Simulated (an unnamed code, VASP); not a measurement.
# Two plane-wave programs on Te3As5

```
Te As
1.0
     6.03885    0.00000    0.00000
     0.00000    6.03885    0.00000
     0.00000    0.00000    6.03885
Te As
3 5
Direct
  0.50000 0.00000 0.00000
  0.00000 0.50000 0.00000
  0.00000 0.00000 0.50000
  0.00000 0.50000 0.50000
  0.50000 0.00000 0.50000
  0.50000 0.50000 0.00000
  0.00000 0.00000 0.00000
  0.50000 0.50000 0.50000
```

Alike in both runs: task single point; functional PBE; k mesh 4 × 4 × 4; occupations gaussian, width 0.1 eV; no spin polarisation.

```csv
,VASP,unnamed code
version,VASP 6.6.1,unnamed code
potentials or method,"VASP PAW PBE potentials, release 64 (Te, As), cutoff 520 eV","scalar-relativistic, plane waves, PAW"
valence electrons in the cell,43,123
```

|  | VASP | unnamed code | unnamed code less VASP |
| --- | --- | --- | --- |
| gap on the k mesh at the Fermi level (eV) | none | none | - |
| pressure (GPa) | -5.6 | -5.6 | +0.01 |

A gap of «none» marks a metal or a gap that the smearing closes. VASP's potentials hold 43 valence electrons a cell and the unnamed code's 123, so a difference there can come from the potentials and not from the codes.

Neither program's run includes spin-orbit coupling. Noted on VASP's run: too few bands were computed for a metal, which may touch its energy and stress.

Cost of the runs:

|  | VASP | unnamed code |
| --- | --- | --- |
| wall time | not given | 5.3 s |
| run on | 1 core | 1 thread |
| processor | Intel Xeon 6975P-C | Intel Xeon 6975P-C (Granite Rapids) |
| launch command | `mpirun -np 1 vasp_std > vasp.out` | `dft run input.yaml --threads 1 --pin off --max-ram 2048MiB --backend cpu --events-out ev --progress --plain --runs-dir out` |

Each run was timed once on a shared host, so it is rough. A run may also have computed things that aren't shown. The unnamed code was a development build. These times show the scale of the cost.

Follow-up:

There is a warning in the output of the VASP run above:

```
Your highest band is occupied at some k-points! Unless you are
performing a calculation for an insulator or semiconductor, without
unoccupied bands, you have included TOO FEW BANDS!! Please increase
the parameter NBANDS in file INCAR to ensure that the highest band
is unoccupied at all k-points. It is always recommended to include
a few unoccupied bands to accelerate the convergence of
molecular-dynamics runs (even for insulators or semiconductors),
since the presence of unoccupied bands improves wavefunction
prediction and helps to suppress 'band-crossings'.
```

With 32 bands the highest one wasn't always empty. A run without an empty band can't tell whether further states should be occupied, and if they should, its results are off.

So the calculation was run again with this line in the INCAR, and nothing else changed:

```
NBANDS = 45
```

The warning no longer appears.

|  | first run | second run |
| --- | --- | --- |
| pressure (GPa) | -5.58 | -5.58 |

Here the values hardly move, which could only be known by checking.

Both runs used VASP 6.6.1, the later one in a build with local bug fixes.
